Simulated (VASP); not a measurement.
# SbW2 (Fm-3m) in VASP: a series of runs, part 2 of 2

VASP 6.6.1.

## 3. Relaxation of cell and atoms, revPBE

Contents of INCAR:

```
SYSTEM = SbW2
  PREC = Accurate
  ENCUT = 600
  EDIFF = 1E-6
  ISMEAR = -1
  SIGMA = 0.05
  LREAL = .False.
  LASPH = .True.
  NELM = 100
  ALGO = Fast
  ISIF = 3
  LWAVE = .False.
  LCHARG = .False.
  GGA = RE
  IBRION = 2
  NSW = 60
  EDIFFG = -0.02
```

Contents of KPOINTS:

```
regular mesh
0
Gamma
  7 7 7
  0 0 0
```

Contents of POSCAR:

```
SbW2
1.0
    0.0000000000      3.1330100000      3.1330100000
    3.1330100000      0.0000000000      3.1330100000
    3.1330100000      3.1330100000      0.0000000000
Sb W
1 2
Direct
    0.5000000000      0.5000000000      0.5000000000
    0.2500000000      0.2500000000      0.2500000000
    0.7500000000      0.7500000000      0.7500000000
```

Potentials or basis: VASP PAW PBE potentials, release 64 (Sb, W_sv).

Started as:

```console
cat potpaw_PBE.64/Sb/POTCAR potpaw_PBE.64/W_sv/POTCAR > POTCAR
mpirun -np 1 vasp_std > vasp.out
```

OUTCAR:

```text
SYSTEM = SbW2
   PREC = Accurate
   ENCUT = 600
   EDIFF = 1E-6
   ISMEAR = -1
   LREAL = .False.
   LASPH = .True.
   NELM = 100
   ISIF = 3
   GGA = RE
   IBRION = 2
   NSW = 60
   EDIFFG = -0.02

 ion  position               nearest neighbor table
   1  0.500  0.500  0.500-   2 2.71   2 2.71   2 2.71   3 2.71   3 2.71   3 2.71   3 2.71   2 2.71

   2  0.250  0.250  0.250-   1 2.71   1 2.71   1 2.71   1 2.71   3 3.13   3 3.13   3 3.13   3 3.13
                             3 3.13   3 3.13
   3  0.750  0.750  0.750-   1 2.71   1 2.71   1 2.71   1 2.71   2 3.13   2 3.13   2 3.13   2 3.13
                             2 3.13   2 3.13

  LATTYP: Found a face centered cubic cell.
 ALAT       =     6.2660200000

  Lattice vectors:

 A1 = (   0.0000000000,   3.1330100000,   3.1330100000)
 A2 = (   3.1330100000,   0.0000000000,   3.1330100000)
 A3 = (   3.1330100000,   3.1330100000,   0.0000000000)

Analysis of symmetry for initial positions (statically):
=====================================================================
 Subroutine PRICEL returns:
 Original cell was already a primitive cell.

 Routine SETGRP: Setting up the symmetry group for a
 face centered cubic supercell.

 Subroutine GETGRP returns: Found 48 space group operations
 (whereof 48 operations were pure point group operations)
 out of a pool of 48 trial point group operations.

The static configuration has the point symmetry O_h .

Analysis of symmetry for dynamics (positions and initial velocities):
=====================================================================
 Subroutine PRICEL returns:
 Original cell was already a primitive cell.

 Routine SETGRP: Setting up the symmetry group for a
 face centered cubic supercell.

 Subroutine GETGRP returns: Found 48 space group operations
 (whereof 48 operations were pure point group operations)
 out of a pool of 48 trial point group operations.

The dynamic configuration has the point symmetry O_h .
[... 104 lines left out ...]
   POTIM  = 0.5000    time-step for ionic-motion
   TEBEG  =    0.0;   TEEND  =   0.0 temperature during run
   PSTRESS=    0.0 pullay stress
   NELECT =      33.0000    total number of electrons
   NUPDOWN=      -1.0000    fix difference up-down
   EMIN   =  10.00;   EMAX   =-10.00  energy-range for DOS
   EFERMI =   0.00;   METHOD = LEGACY
   ISMEAR =    -1;   SIGMA  =   0.05  broadening in eV -4-tet -1-fermi 0-gaus
   EFERMI_NEDOS =   21; number of points for ismear=-14 and -15
   IALGO  =     68    algorithm
   IMIX   =      4    mixing-type and parameters
     AMIX     =   0.40;   BMIX     =  1.00
     AMIX_MAG =   1.60;   BMIX_MAG =  1.00
  volume/ion in A,a.u.               =      20.50       138.35
  Fermi-wavevector in a.u.,A,eV,Ry     =   1.330274  2.513853 24.077255  1.769628
  Thomas-Fermi vector in A             =   2.459373
   LORBIT       =      0    0 simple, 1 ext, 2 COOP (PROOUT), +10 PAW based schemes
   GGA     = RE    functional components
   LHFCALC =     F    Hartree Fock is set to
   AEXX    =    0.0000 exact exchange contribution
   IVDW    =     0    specifies the selected vdW correction
   LEPSILON=     F    determine dielectric tensor
   LRPA    =     F    only Hartree local field effects (RPA)
 conjugate gradient relaxation of ions
 non-spin polarized calculation
 RMM-DIIS sequential band-by-band and
  energy-cutoff  :      600.00
  volume of cell :       61.51
 maximum number of plane-waves:      2085
   NGX = 17   NGY = 17   NGZ = 17

--------------------------------------- Ionic step        1  -------------------------------------------

 number of electron      33.0000001 magnetization

 Free energy of the ion-electron system (eV)
  ---------------------------------------------------
  ext. energy  EPLUGINS =         0.00000000
  ---------------------------------------------------
  free energy    TOTEN  =       -24.40488057 eV

  energy without entropy =      -24.36930374  energy(sigma->0) =      -24.38709215

------------------------ aborting loop because EDIFF is reached ----------------------------------------

  FORCE on cell =-STRESS in cart. coord.  units (eV):
  Direction    XX          YY          ZZ          XY          YZ          ZX
  --------------------------------------------------------------------------------------
  -------------------------------------------------------------------------------------
  Total        0.7582454      0.7582454      0.7582454      0.0000000      0.0000000      0.0000000
  in kB       19.7517238     19.7517238     19.7517238      0.0000000      0.0000000      0.0000000
  external PRESSURE =      19.7517238 kB  Pullay stress =       0.0000000 kB
[... 61 lines left out ...]
--------------------------------------- Ionic step        3  -------------------------------------------

 number of electron      33.0000002 magnetization

 Free energy of the ion-electron system (eV)
  ---------------------------------------------------
  ext. energy  EPLUGINS =         0.00000000
  ---------------------------------------------------
  free energy    TOTEN  =       -24.40924431 eV

  energy without entropy =      -24.37289625  energy(sigma->0) =      -24.39107028

 E-fermi :   9.2607     XC(G=0): -11.6506

 val. band max:        9.2449809823   @ k =  -0.4286   0.1429   0.0000
 cond. band min:       9.2696626374   @ k =   0.2857   0.2857   0.0000
 fundamental gap:      0.0246816551
 Fermi energy:         9.2606930995

 k-point     1 :       0.0000    0.0000    0.0000
  band No.  band energies     occupation
      1     -64.8558      2.00000
      2     -64.8275      2.00000
      3     -29.1478      2.00000
      4     -29.1478      2.00000
      5     -29.1478      2.00000
      6     -28.9686      2.00000
[... 479 lines left out ...]
  FREE ENERGIE OF THE ION-ELECTRON SYSTEM (eV)
  ---------------------------------------------------
  free  energy   TOTEN  =       -24.4092443068 eV

  energy  without entropy=      -24.3728962507  energy(sigma->0) =      -24.39107028

 reached required accuracy - stopping structural energy minimisation
```

OSZICAR:

```text
N       E                     dE             d eps       ncg     rms          rms(c)
DAV:   1     0.374817583581E+03    0.37482E+03   -0.20452E+04   832   0.186E+03
DAV:   2    -0.932155832654E+01   -0.38414E+03   -0.37774E+03   896   0.517E+02
DAV:   3    -0.248926534481E+02   -0.15571E+02   -0.14654E+02   996   0.968E+01
[... 37 lines left out ...]
RMM:   9    -0.244092929798E+02   -0.18359E-04   -0.15914E-04   979   0.844E-02    0.636E-02
RMM:  10    -0.244093063067E+02   -0.13327E-04   -0.28461E-05   871   0.381E-02    0.612E-02
RMM:  11    -0.244092440511E+02    0.62256E-04   -0.22170E-04  1118   0.885E-02    0.133E-02
RMM:  12    -0.244092439227E+02    0.12844E-06   -0.42625E-05   943   0.373E-02    0.544E-03
RMM:  13    -0.244092443068E+02   -0.38412E-06   -0.56731E-06   715   0.144E-02
   3 F= -.24409244E+02 E0= -.24391070E+02  d E =-.436374E-02
```

Wall time 43 s (1 thread of Intel Xeon 6975P-C (Granite Rapids), shared host); peak memory 0.23 GiB.

Results:

* Free energy: -24.4092 eV
* Relaxed volume: 20.74 Å³/atom
* Relaxed cell: a = 4.448 Å, b = 4.448 Å, c = 4.448 Å, α = 60.00°, β = 60.00°, γ = 60.00°
* Space group after relaxing (to 0.05 Å): Fm-3m (No. 225)
* Energy gained by relaxing: 1.5 meV/atom
* Ionic steps: 3
* Pressure after relaxing: 0.0 GPa

Step by step:
```
step  energy change (eV)  largest force (eV/Å)  pressure (GPa)  volume (Å³)
   1              0.0000                0.0000            1.98        61.51
   2              0.0151                0.0000           -3.91        63.78
   3             -0.0044                0.0000            0.00        62.23
```

Final structure:
```xyz
3
Lattice="0.0000 3.1452 3.1452 3.1452 0.0000 3.1452 3.1452 3.1452 0.0000" Properties=species:S:1:pos:R:3 pbc="T T T"
Sb    3.1452    3.1452    3.1452
W     1.5726    1.5726    1.5726
W     4.7179    4.7179    4.7179
```

Caveat: the bands computed are all filled at some k points, so no gap is given; the PAW data sets were made with another functional, which shifts forces and pressure a little. Spin-orbit coupling is left out, which matters for the levels of Sb, W.

## 4. Relaxation of cell and atoms, BLYP

Edit INCAR of step 3 so:

```diff
@@ -13,3 +13,7 @@
   LCHARG = .False.
-  GGA = RE
+  GGA = B5
+  ALDAX = 1.0
+  AGGAX = 1.0
+  AGGAC = 1.0
+  ALDAC = 0.0
   IBRION = 2
```

KPOINTS is that of step 3.

POSCAR is that of step 3.

Started as:

```console
cat potpaw_PBE.64/Sb/POTCAR potpaw_PBE.64/W_sv/POTCAR > POTCAR
mpirun -np 1 vasp_std > vasp.out
```

It took 1.8 min on 1 thread of Intel Xeon 6975P-C (Granite Rapids), shared host; peak memory 0.23 GiB.

The run converged. Its results:

* Free energy: -21.7299 eV
* Relaxed volume: 21.55 Å³/atom
* Relaxed cell: a = 4.505 Å, b = 4.505 Å, c = 4.505 Å, α = 60.00°, β = 60.00°, γ = 60.00°
* Space group after relaxing (to 0.05 Å): Fm-3m (No. 225)
* Energy gained by relaxing: 25.7 meV/atom
* Ionic steps: 4
* Pressure after relaxing: 0.0 GPa

Step by step:
```csv
step,energy change (eV),largest force (eV/Å),pressure (GPa),volume (Å³)
1,0.0000,0.0000,8.22,61.51
2,0.1902,0.0000,-11.53,71.35
3,-0.0769,0.0000,-0.18,64.73
4,-0.0770,0.0000,-0.01,64.66
```

Final structure:
```
Sb W
1.0
     0.00000    3.18563    3.18563
     3.18563    0.00000    3.18563
     3.18563    3.18563    0.00000
Sb W
1 2
Cartesian
  3.1856 3.1856 3.1856
  1.5928 1.5928 1.5928
  4.7784 4.7784 4.7784
```

Levels at points of the mesh, in eV from the Fermi level:
```
           k point  band 13  band 14  band 15  band 16  band 17  band 18  band 19  band 20
(0.00, 0.00, 0.00)    -2.82    -2.82     0.68     1.49     1.49     1.49     3.19     3.19
```

Caveat: the bands computed are all filled at some k points, so no gap is given; the PAW data sets were made with another functional, which shifts forces and pressure a little. Spin-orbit coupling is left out, which matters for the levels of Sb, W.

## 5. The reference run

An earlier run on the cell as given: functional PBE; potentials or basis VASP PAW PBE potentials, release 64 (Sb, W_sv); cutoff 520 eV; k mesh 7 × 7 × 7; occupations fermi-dirac, width 0.05 eV; no spin polarisation.

* Pressure: 0.2 GPa
* Band gap on the k mesh: none (metal or under the smearing width)

## 6. The runs side by side

```tsv
task	level	cell	cutoff (eV)	pressure (GPa)	relaxed volume (Å³/atom)
relaxation of cell and atoms	RPBE	relaxed	600	0.0	20.83
relaxation of cell and atoms	revPBE	relaxed	600	0.0	20.74
relaxation of cell and atoms	BLYP	relaxed	600	0.0	21.55
single point	PBE	as given	520	0.2	-
```

Alike in all rows: potentials or basis VASP PAW PBE potentials, release 64 (Sb, W_sv); no spin polarisation; k mesh 7 × 7 × 7; smearing fermi-dirac 0.05 eV.

Caveats: the bands computed are all filled at some k points, so no gap is given (some runs); the PAW data sets were made with another functional, which shifts forces and pressure a little (some runs).

Absolute energies hang on the potentials; compare differences alone.

Checking the settings:

The output of some of the VASP runs behind these results holds a warning:

```
Your highest band is occupied at some k-points! Unless you are
performing a calculation for an insulator or semiconductor, without
unoccupied bands, you have included TOO FEW BANDS!! Please increase
the parameter NBANDS in file INCAR to ensure that the highest band
is unoccupied at all k-points. It is always recommended to include
a few unoccupied bands to accelerate the convergence of
molecular-dynamics runs (even for insulators or semiconductors),
since the presence of unoccupied bands improves wavefunction
prediction and helps to suppress 'band-crossings'.
```

With so few bands the highest one wasn't always empty. A run without an empty band can't tell whether further states should be occupied, and if they should, its results are off.

Each run in the table below was done again with the change shown and all else as before. The warning no longer appears. No other runs are compared here.

| run | change | quantity | first run | second run |
| --- | --- | --- | --- | --- |
| step 4: SbW2, BLYP, 7×7×7 mesh | NBANDS default → 28 | relaxed volume per atom (Å³) | 21.55 | 21.55 |
| step 3: SbW2, revPBE, 7×7×7 mesh | NBANDS default → 28 | relaxed volume per atom (Å³) | 20.74 | 20.74 |
| SbW2, RPBE, 7×7×7 mesh; its input isn't in this part, but step 6 uses its results | NBANDS default → 28 | relaxed volume per atom (Å³) | 20.83 | 20.83 |

The values in the table hardly move, which could only be known by checking.

All runs used VASP 6.6.1, the later ones in a build with local bug fixes that don't change this comparison. The second runs took 66 s to 119 s each on one core of an Intel Xeon, on a shared host.
